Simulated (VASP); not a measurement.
# PtSO in VASP: settings compared

Aim: see how the results for PtSO move with the level of theory and the settings. Levels: PBE, r2SCAN. Tasks: relaxation of cell and atoms, single point.

Everything below comes from runs of VASP 6.6.1. Logs are shortened: lines on timing, memory, paths and dates and some standing lists are left out, and cuts for length are marked.

### 1 The cell of the first run

The cell holds a slab with vacuum, 3 atoms: a = 2.921 Å, b = 2.921 Å, c = 18.000 Å, α = 90.00°, β = 90.00°, γ = 120.00°.

### 2 Relaxation of cell and atoms, PBE

INCAR

```
ALGO     = Normal         # electronic algorithm
DIPOL    = 0.5 0.5 0.500
EDIFF    = 1E-6           # SCF threshold, eV
EDIFFG   = -0.005         # ionic threshold
ENCUT    = 600            # plane-wave cutoff, eV
GGA      = PE             # functional
IBRION   = 2              # ionic algorithm
IDIPOL   = 3            
ISIF     = 3              # what is computed and relaxed
ISMEAR   = -1             # smearing method
LASPH    = T              # aspherical terms in the spheres
LCHARG   = F              # write CHGCAR
LDIPOL   = T            
LREAL    = F              # projectors in reciprocal space
LWAVE    = F              # write WAVECAR
NELM     = 60             # most SCF steps
NSW      = 80             # ionic steps
PREC     = Accurate       # precision mode
SIGMA    = 0.02           # smearing width, eV
```

KPOINTS

```
k-points
0
Gamma
  12 12 1
```

POSCAR

```
PtSO
1.0
    2.9206837700      0.0000000000      0.0000000000
   -1.4603418850      2.5293863412      0.0000000000
    0.0000000000      0.0000000000     18.0000000000
Pt O S
1 1 1
Direct
    0.3333333333      0.6666666667      0.5000000000
    0.6666666667      0.3333333333      0.5792136456
    0.6666666667      0.3333333333      0.4207863544
```

Potentials or basis: VASP PAW PBE potentials, release 64 (Pt, O, S).

Command:

```bash
cat potpaw_PBE.64/Pt/POTCAR potpaw_PBE.64/O/POTCAR potpaw_PBE.64/S/POTCAR > POTCAR
mpirun -np 1 vasp_std > vasp.out
```

OUTCAR:

```text
EDIFF = 1E-6
   EDIFFG = -0.005
   ENCUT = 600
   GGA = PE
   IBRION = 2
   ISIF = 3
   ISMEAR = -1
   LASPH = T
   LREAL = F
   NELM = 60
   NSW = 80
   PREC = Accurate

 ion  position               nearest neighbor table
   1  0.333  0.667  0.500-   2 2.21   3 2.21   2 2.21   3 2.21   2 2.21   3 2.21
   2  0.667  0.333  0.579-   1 2.21   1 2.21   1 2.21
   3  0.667  0.333  0.421-   1 2.21   1 2.21   1 2.21

  LATTYP: Found a hexagonal cell.
 ALAT       =     2.9206837700
 C/A-ratio  =     6.1629403994

  Lattice vectors:

 A1 = (   2.9206837700,   0.0000000000,   0.0000000000)
 A2 = (  -1.4603418850,   2.5293863412,   0.0000000000)
 A3 = (   0.0000000000,   0.0000000000,  18.0000000000)

Analysis of symmetry for initial positions (statically):
=====================================================================
 Subroutine PRICEL returns:
 Original cell was already a primitive cell.

 Routine SETGRP: Setting up the symmetry group for a
 hexagonal supercell.

 Subroutine GETGRP returns: Found  6 space group operations
 (whereof  6 operations were pure point group operations)
 out of a pool of 24 trial point group operations.

The static configuration has the point symmetry C_3v.

Analysis of symmetry for dynamics (positions and initial velocities):
=====================================================================
 Subroutine PRICEL returns:
 Original cell was already a primitive cell.

 Routine SETGRP: Setting up the symmetry group for a
 hexagonal supercell.

 Subroutine GETGRP returns: Found  6 space group operations
 (whereof  6 operations were pure point group operations)
 out of a pool of 24 trial point group operations.

The dynamic configuration has the point symmetry C_3v.

 Subroutine INISYM returns: Found  6 space group operations
 (whereof  6 operations are pure point group operations),
 and found     1 'primitive' translations

----------------------------------------------------------------------------------------

                                     Primitive cell

  volume of cell :     132.9757

  direct lattice vectors                    reciprocal lattice vectors
     2.920683770  0.000000000  0.000000000     0.342385578  0.197676405  0.000000000
    -1.460341885  2.529386341  0.000000000     0.000000000  0.395352811  0.000000000
     0.000000000  0.000000000 18.000000000     0.000000000  0.000000000  0.055555556

  length of vectors
     2.920683770  2.920683770 18.000000000     0.395352811  0.395352811  0.055555556

  position of ions in fractional coordinates (direct lattice)
     0.333333333  0.666666667  0.500000000
     0.666666667  0.333333333  0.579213646
     0.666666667  0.333333333  0.420786354

  ion indices of the primitive-cell ions
   primitive index   ion index
                 1           1
                 2           2
                 3           3

----------------------------------------------------------------------------------------

 KPOINTS: k-points

Automatic generation of k-mesh.
 Grid dimensions read from file:
 generate k-points for:   12   12    1

 Generating k-lattice:

  Cartesian coordinates                     Fractional coordinates (reciprocal lattice)
     0.028532131  0.016473034  0.000000000     0.083333333  0.000000000  0.000000000
     0.000000000  0.032946068  0.000000000     0.000000000  0.083333333  0.000000000
     0.000000000  0.000000000  0.055555556     0.000000000  0.000000000  1.000000000

  Length of vectors
     0.032946068  0.032946068  0.055555556

  Shift w.r.t. Gamma in fractional coordinates (k-lattice)
     0.000000000  0.000000000  0.000000000

 Subroutine IBZKPT returns following result:
 ===========================================

 Found     19 irreducible k-points:

 Following reciprocal coordinates:
            Coordinates               Weight
  0.000000  0.000000  0.000000      1.000000
  0.083333  0.000000  0.000000      6.000000
  0.166667  0.000000  0.000000      6.000000
  0.250000  0.000000  0.000000      6.000000
  0.333333  0.000000  0.000000      6.000000
  0.416667  0.000000  0.000000      6.000000
[... 11 lines left out ...]
  0.333333  0.250000  0.000000     12.000000
  0.333333  0.333333  0.000000      2.000000
   k-points           NKPTS =     19   k-points in BZ     NKDIM =     19   number of bands    NBANDS=     15
   number of dos      NEDOS =    301   number of ions     NIONS =      3
   total plane-waves  NPLWV =  82944
   dimension x,y,z NGX =    24 NGY =   24 NGZ =  144
   dimension x,y,z NGXF=    48 NGYF=   48 NGZF=  288
   ions per type =               1   1   1
   NGX,Y,Z   is equivalent  to a cutoff of  13.66, 13.66, 13.30 a.u.
   NGXF,Y,Z  is equivalent  to a cutoff of  27.32, 27.32, 26.60 a.u.
 SYSTEM =  unknown system
   PREC   = accura    normal or accurate (medium, high low for compatibility)
   ISTART =      0    job   : 0-new  1-cont  2-samecut
   ICHARG =      2    charge: 1-file 2-atom 10-const
   ISPIN  =      1    spin polarized calculation?
   LNONCOLLINEAR =      F non collinear calculations
   LSORBIT =      F    spin-orbit coupling
   LASPH  =      T    aspherical Exc in radial PAW
   ENCUT  =  600.0 eV  44.10 Ry    6.64 a.u.   5.83  5.83 35.95*2*pi/ulx,y,z
   NELM   =     60;   NELMIN=  2; NELMDL= -5     # of ELM steps
   EDIFF  = 0.1E-05   stopping-criterion for ELM
   LREAL  =      F    real-space projection
   EDIFFG = -.5E-02   stopping-criterion for IOM
   NSW    =     80    number of steps for IOM
   IBRION =      2    ionic relax: 0-MD 1-quasi-New 2-CG
   NFREE  =      1    steps in history (QN), initial steepest desc. (CG)
   ISIF   =      3    stress and relaxation
   ISYM   =      2    0-nonsym 1-usesym 2-fastsym
   POTIM  = 0.5000    time-step for ionic-motion
   TEBEG  =    0.0;   TEEND  =   0.0 temperature during run
   PSTRESS=    0.0 pullay stress
   NELECT =      22.0000    total number of electrons
   NUPDOWN=      -1.0000    fix difference up-down
   EMIN   =  10.00;   EMAX   =-10.00  energy-range for DOS
   EFERMI =   0.00;   METHOD = LEGACY
   ISMEAR =    -1;   SIGMA  =   0.02  broadening in eV -4-tet -1-fermi 0-gaus
   EFERMI_NEDOS =   21; number of points for ismear=-14 and -15
   IALGO  =     38    algorithm
   IMIX   =      4    mixing-type and parameters
     AMIX     =   0.40;   BMIX     =  1.00
     AMIX_MAG =   1.60;   BMIX_MAG =  1.00
  volume/ion in A,a.u.               =      44.33       299.12
  Fermi-wavevector in a.u.,A,eV,Ry     =   0.898721  1.698337 10.989423  0.807700
  Thomas-Fermi vector in A             =   2.021466
   LORBIT       =      0    0 simple, 1 ext, 2 COOP (PROOUT), +10 PAW based schemes
   GGA     = PE    functional components
   LHFCALC =     F    Hartree Fock is set to
   AEXX    =    0.0000 exact exchange contribution
   IVDW    =     0    specifies the selected vdW correction
   LEPSILON=     F    determine dielectric tensor
   LRPA    =     F    only Hartree local field effects (RPA)
 conjugate gradient relaxation of ions
 non-spin polarized calculation
  energy-cutoff  :      600.00
  volume of cell :      132.98
 maximum number of plane-waves:      4458
 NGX is ok and might be reduce to    24
   NGX = 11   NGY = 11   NGZ = 71

--------------------------------------- Ionic step        1  -------------------------------------------

 number of electron      21.9999996 magnetization

 dipolmoment           0.000000      0.000000      0.160475 electrons x Angstroem

 Free energy of the ion-electron system (eV)
  ---------------------------------------------------
  ext. energy  EPLUGINS =         0.00000000
  ---------------------------------------------------
  free energy    TOTEN  =       -12.97683373 eV

  energy without entropy =      -12.97375126  energy(sigma->0) =      -12.97529249

------------------------ aborting loop because EDIFF is reached ----------------------------------------

  FORCE on cell =-STRESS in cart. coord.  units (eV):
  Direction    XX          YY          ZZ          XY          YZ          ZX
  --------------------------------------------------------------------------------------
  -------------------------------------------------------------------------------------
  Total       10.1608674     10.1608674      3.3195459      0.0000000      0.0000000     -0.0000000
  in kB      122.4247301    122.4247301     39.9960448      0.0000000      0.0000000     -0.0000000
  external PRESSURE =      94.9485017 kB  Pullay stress =       0.0000000 kB
[... 92 lines left out ...]
  FREE ENERGIE OF THE ION-ELECTRON SYSTEM (eV)
  ---------------------------------------------------
  free  energy   TOTEN  =       -13.7157200291 eV

  energy  without entropy=      -13.7070098897  energy(sigma->0) =      -13.71136496

 dipolmoment          -0.000000     -0.000000      0.148083 electrons x Angstroem

[... ionic steps 4 to 34 ...]

--------------------------------------- Ionic step       35  -------------------------------------------

 number of electron      21.9999993 magnetization

------------------------ aborting loop because EDIFF is reached ----------------------------------------
[... 69 lines left out ...]
--------------------------------------- Ionic step       37  -------------------------------------------

 number of electron      21.9999993 magnetization

 dipolmoment          -0.000000      0.000000      0.171619 electrons x Angstroem

 Free energy of the ion-electron system (eV)
  ---------------------------------------------------
  ext. energy  EPLUGINS =         0.00000000
  ---------------------------------------------------
  free energy    TOTEN  =       -14.16682654 eV

  energy without entropy =      -14.16682647  energy(sigma->0) =      -14.16682651

 E-fermi :  -2.4483     XC(G=0):  -3.8160

 val. band max:       -2.7290931199   @ k =   0.0833   0.0833   0.0000
 cond. band min:      -2.1588461027   @ k =   0.2500   0.0000   0.0000
 fundamental gap:      0.5702470172
 Fermi energy:        -2.4482511649

 k-point     1 :       0.0000    0.0000    0.0000
  band No.  band energies     occupation
      1     -20.2517      2.00000
      2     -17.3748      2.00000
      3      -9.3332      2.00000
      4      -8.9528      2.00000
      5      -8.9528      2.00000
      6      -7.0366      2.00000
      7      -7.0366      2.00000
      8      -4.3188      2.00000
      9      -3.4742      2.00000
     10      -2.7816      2.00000
     11      -2.7816      2.00000
     12      -1.2115      0.00000
     13      -1.2115      0.00000
     14       0.0615      0.00000
[... 313 lines left out ...]
      4      -9.0311      2.00000
      5      -7.7580      2.00000
      6      -6.9776      2.00000
      7      -6.0503      2.00000
      8      -5.7975      2.00000
      9      -5.5742      2.00000
     10      -5.2337      2.00000
     11      -3.2515      2.00000
     12      -1.5338      0.00000
     13      -1.1468      0.00000
     14       3.5520      0.00000
     15       3.7823      0.00000

------------------------ aborting loop because EDIFF is reached ----------------------------------------

 vacuum level on the upper side and lower side of the slab       (xc-potential included)         1.506        -1.523

  FORCE on cell =-STRESS in cart. coord.  units (eV):
  Direction    XX          YY          ZZ          XY          YZ          ZX
  --------------------------------------------------------------------------------------
  -------------------------------------------------------------------------------------
  Total       -0.0040695     -0.0040695     -0.0113349     -0.0000000      0.0000000      0.0000000
  in kB       -0.0407611     -0.0407611     -0.1135328     -0.0000000      0.0000000      0.0000000
  external PRESSURE =      -0.0650183 kB  Pullay stress =       0.0000000 kB
[... 18 lines left out ...]
  FREE ENERGIE OF THE ION-ELECTRON SYSTEM (eV)
  ---------------------------------------------------
  free  energy   TOTEN  =       -14.1668265403 eV

  energy  without entropy=      -14.1668264738  energy(sigma->0) =      -14.16682651

 reached required accuracy - stopping structural energy minimisation

 vacuum level on the upper side and lower side of the slab         5.007         1.852
```

Run time: 22 min. Hardware: 1 thread of Intel Xeon Platinum 8259CL at 2.50GHz (Skylake/Cascade Lake), shared host; peak memory 0.33 GiB.

Results:

```
Free energy                           : -14.1668 eV
Relaxed cell                          : a = 3.392 Å, b = 3.392 Å, c = 16.049 Å, α = 90.00°, β = 90.00°, γ = 120.00°
Space group after relaxing (to 0.1 Å) : P3m1 (No. 156)
Energy gained by relaxing             : 396.7 meV/atom
Ionic steps                           : 37
Band gap on the k mesh                : 0.57 eV (least direct gap 0.77 eV)
```

Forces in eV/Å, atoms in the order of the input:
```
Pt   0.000  0.000  0.001
O    0.000  0.000  0.002
S    0.000  0.000 -0.003
```

Step by step:
```csv
step,energy change (eV),largest force (eV/Å),pressure (GPa),volume (Å³)
1,0.0000,2.8136,9.49,132.98
2,0.2062,2.6842,-6.01,189.59
3,-0.7389,1.3644,-1.06,155.17
4,-0.7408,1.3262,-0.80,154.24
5,-0.9130,0.6180,0.16,153.37
6,-0.9335,0.9320,0.73,152.80
7,-1.0210,1.3288,-0.29,157.40
8,-1.1128,1.2948,-1.74,165.42
9,-1.1460,0.9200,-1.55,165.52
10,-1.1665,0.4794,-1.26,165.61
11,-1.1678,0.3574,-1.17,165.63
12,-1.1791,0.2336,-0.81,164.09
13,-1.1885,0.1135,0.04,160.76
14,-1.1885,0.0940,0.00,160.94
15,-1.1885,0.0852,-0.03,161.04
16,-1.1887,0.0698,-0.01,160.99
17,-1.1890,0.0783,0.03,160.84
18,-1.1891,0.0631,0.00,160.86
19,-1.1895,0.0335,-0.10,160.93
20,-1.1890,0.0867,-0.28,161.07
21,-1.1895,0.0371,-0.15,160.98
22,-1.1896,0.0356,-0.14,160.87
23,-1.1898,0.0305,-0.10,160.57
24,-1.1899,0.0218,-0.03,159.96
25,-1.1899,0.0224,-0.04,160.04
26,-1.1899,0.0231,-0.05,160.09
27,-1.1899,0.0225,-0.06,160.07
28,-1.1900,0.0160,-0.02,160.01
29,-1.1900,0.0152,-0.02,159.99
30,-1.1900,0.0143,-0.01,159.97
31,-1.1900,0.0198,0.02,159.92
32,-1.1900,0.0142,0.00,159.95
33,-1.1900,0.0146,0.00,159.95
34,-1.1900,0.0153,0.00,159.96
35,-1.1900,0.0150,0.00,159.96
36,-1.1900,0.0063,0.00,159.96
37,-1.1900,0.0028,-0.01,159.96
```

Final structure:
```
Pt O S
1.0
     3.39249    0.00000    0.00000
    -1.69625    2.93798    0.00000
     0.00000    0.00000   16.04863
Pt O S
1 1 1
Direct
  0.33333 0.66667 0.49828
  0.66667 0.33333 0.57456
  0.66667 0.33333 0.42716
```

Caveat: the volume moved by over 15 % at a fixed basis, so the end points are rough; the relaxation moved the vacuum too, so the length across it says nothing of the material; spin-orbit coupling is left out, which moves the levels of the heavy elements.

(Part 1 of 2 ends here.)

Refining the calculation:

A setting needs another look in one of the VASP runs behind these results (PtSO, PBE, 12×12×1 mesh). ISIF = 3 relaxes the whole cell, including the vector across the vacuum. That length has no physical value to relax to, so the relaxed volume means nothing, and if the vacuum shrinks the periodic images begin to interact. Only the in-plane vectors should relax.

So the calculation was run again with this line in the INCAR, and nothing else changed:

```
LATTICE_CONSTRAINTS = .TRUE. .TRUE. .FALSE.
```

|  | first run | second run |
| --- | --- | --- |
| length of the vector across the vacuum (Å) | 16.049 | 18.000 |
| relaxed length of the first cell vector (Å) | 3.392 | 3.390 |
| relaxed length of the second cell vector (Å) | 3.392 | 3.390 |
| gap on the k mesh (eV) | 0.57 | 0.56 |

The first run's third vector and volume are artefacts of the relaxation. The in-plane vectors agree to 0.002 Å, so those stand.

Both runs used VASP 6.6.1, the later one in a build with local bug fixes that don't change this comparison. The second took 13 min on one core of an Intel Xeon 6975P-C, on a shared host.
